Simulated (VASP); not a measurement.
Input of a VASP 6.6.1 run:

INCAR

```
SYSTEM = SbW2
  PREC = Accurate
  ENCUT = 600
  EDIFF = 1E-6
  ISMEAR = -1
  SIGMA = 0.05
  LREAL = .False.
  LASPH = .True.
  NELM = 100
  ALGO = Fast
  ISIF = 3
  LWAVE = .False.
  LCHARG = .False.
  GGA = PS
  IBRION = 2
  NSW = 60
  EDIFFG = -0.02
```

File KPOINTS:

```
regular mesh
0
Gamma
  7 7 7
  0 0 0
```

The input POSCAR:

```
SbW2
1.0
    0.0000000000      3.1330100000      3.1330100000
    3.1330100000      0.0000000000      3.1330100000
    3.1330100000      3.1330100000      0.0000000000
Sb W
1 2
Direct
    0.5000000000      0.5000000000      0.5000000000
    0.2500000000      0.2500000000      0.2500000000
    0.7500000000      0.7500000000      0.7500000000
```

Potentials or basis: VASP PAW PBE potentials, release 64 (Sb, W_sv).

The run is started by

```sh
$ cat potpaw_PBE.64/Sb/POTCAR potpaw_PBE.64/W_sv/POTCAR > POTCAR
$ mpirun -np 1 vasp_std > vasp.out
```

**Question.** What does it give for the relaxed volume?

**Answer.** 19.92 Å³/atom.

**Question.** What does it give for the relaxed cell?

**Answer.** a = 4.389 Å, b = 4.389 Å, c = 4.389 Å, α = 60.00°, β = 60.00°, γ = 60.00°.

**Question.** Estimate the space group after relaxing (to 0.05 Å).

**Answer.** Fm-3m (No. 225).

Final structure:
```
Sb W
1.0
     0.00000    3.10329    3.10329
     3.10329    0.00000    3.10329
     3.10329    3.10329    0.00000
Sb W
1 2
Direct
  0.50000 0.50000 0.50000
  0.25000 0.25000 0.25000
  0.75000 0.75000 0.75000
```

Caveat: the bands computed are all filled at some k points, so no gap is given; the PAW data sets were made with another functional, which shifts forces and pressure a little. Spin-orbit coupling is left out, which matters for the levels of Sb, W.

Time and hardware: the PBEsol cell relaxation behind this (3 atoms in its input) needed 53 s of wall time on one MPI rank of Intel Xeon 6975P-C (Granite Rapids). The host was shared with other jobs.

Refining the calculation:

There is a warning in the output of the VASP run above:

```
Your highest band is occupied at some k-points! Unless you are
performing a calculation for an insulator or semiconductor, without
unoccupied bands, you have included TOO FEW BANDS!! Please increase
the parameter NBANDS in file INCAR to ensure that the highest band
is unoccupied at all k-points. It is always recommended to include
a few unoccupied bands to accelerate the convergence of
molecular-dynamics runs (even for insulators or semiconductors),
since the presence of unoccupied bands improves wavefunction
prediction and helps to suppress 'band-crossings'.
```

With 20 bands the highest one wasn't always empty. A run without an empty band can't tell whether further states should be occupied, and if they should, its results are off.

So the calculation was run again with this line in the INCAR, and nothing else changed:

```
NBANDS = 28
```

The warning no longer appears.

|  | first run | second run |
| --- | --- | --- |
| relaxed volume per atom (Å³) | 19.92 | 19.92 |
| relaxed length of the first cell vector (Å) | 4.389 | 4.388 |

Here the values hardly move, which could only be known by checking.

Both runs used VASP 6.6.1, the later one in a build with local bug fixes. The second took 73 s on one core of an Intel Xeon Platinum 8259CL, on a shared host.
